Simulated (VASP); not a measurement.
Here is a VASP 6.6.1 calculation.

File INCAR:

```
SYSTEM = HPt4
PREC = Accurate
ENCUT = 520
EDIFF = 1E-6
ISMEAR = 0
SIGMA = 0.1
LREAL = .FALSE.
LASPH = .TRUE.
NELM = 60
ALGO = Normal
ISIF = 2
LWAVE = .FALSE.
LCHARG = .FALSE.
LDIPOL = .TRUE.
IDIPOL = 3
DIPOL = 0.5 0.5 0.491
IBRION = 2
NSW = 90
EDIFFG = -0.03
```

File KPOINTS:

```
Automatic mesh
0
G
  12 12 1
  0 0 0
```

POSCAR

```
HPt4
1.0
    2.7531922017      0.0000000000      0.0000000000
   -1.3765961009      2.3843343882      0.0000000000
    0.0000000000      0.0000000000     25.7439160580
Pt H
4 1
Selective dynamics
Direct
    0.6666666667      0.3333333333      0.3301750977  F F F
    0.3333333333      0.6666666667      0.4174956131  F F F
    0.0000000000      0.0000000000      0.5038793259  T T T
    0.6666666667      0.3333333333      0.5913565498  T T T
    0.3333333333      0.6666666667      0.6115554970  T T T
```

Potentials or basis: VASP PAW LDA potentials, release 64 (Pt, H).

Launch:

```bash
$ cat potpaw_LDA.64/Pt/POTCAR potpaw_LDA.64/H/POTCAR > POTCAR
$ mpirun -np 1 vasp_std > vasp.out
```

Question: What does it give for the energy gained by relaxing?

Answer: 90.8 meV/atom.

The path:
| step | energy change (eV) | largest force on free atoms (eV/Å) | pressure (GPa) |
| --- | --- | --- | --- |
| 1 | 0.0000 | 1.7667 | 2.47 |
| 2 | -0.1895 | 1.4182 | 2.14 |
| 3 | -0.3322 | 0.6257 | 1.72 |
| 4 | -0.3334 | 0.7735 | 1.69 |
| 5 | -0.3638 | 0.5297 | 1.16 |
| 6 | -0.3652 | 0.7348 | 1.05 |
| 7 | -0.3965 | 0.5534 | 0.48 |
| 8 | -0.4487 | 0.0964 | -1.06 |
| 9 | -0.4538 | 0.0636 | -1.60 |
| 10 | -0.4539 | 0.0692 | -1.68 |
| 11 | -0.4540 | 0.0490 | -1.75 |
| 12 | -0.4542 | 0.0043 | -1.72 |

Caveat: the highest band isn't always empty, so the run may have too few bands.

Time and hardware: the LDA relaxation behind this (5 atoms in its input) needed 6.9 min on one MPI rank of Intel Xeon 6975P-C (Granite Rapids). The host was shared with other jobs, which can slow a run.

Refining the calculation:

The output of the VASP run above holds a warning:

```
Your highest band is occupied at some k-points! Unless you are
performing a calculation for an insulator or semiconductor, without
unoccupied bands, you have included TOO FEW BANDS!! Please increase
the parameter NBANDS in file INCAR to ensure that the highest band
is unoccupied at all k-points. It is always recommended to include
a few unoccupied bands to accelerate the convergence of
molecular-dynamics runs (even for insulators or semiconductors),
since the presence of unoccupied bands improves wavefunction
prediction and helps to suppress 'band-crossings'.
```

With 24 bands the highest one wasn't always empty. A run without an empty band can't tell whether further states should be occupied, and if they should, its results are off.

So the calculation was run again with this line in the INCAR, all else as before:

```
NBANDS = 34
```

The warning no longer appears.

|  | first run | second run |
| --- | --- | --- |
| pressure (GPa) | -1.72 | -1.73 |

Here the values hardly move, which could only be known by checking.

Both runs used VASP 6.6.1, the later one in a build with local bug fixes. The second took 7.9 min on one core of an Intel Xeon 6975P-C, on a shared host.
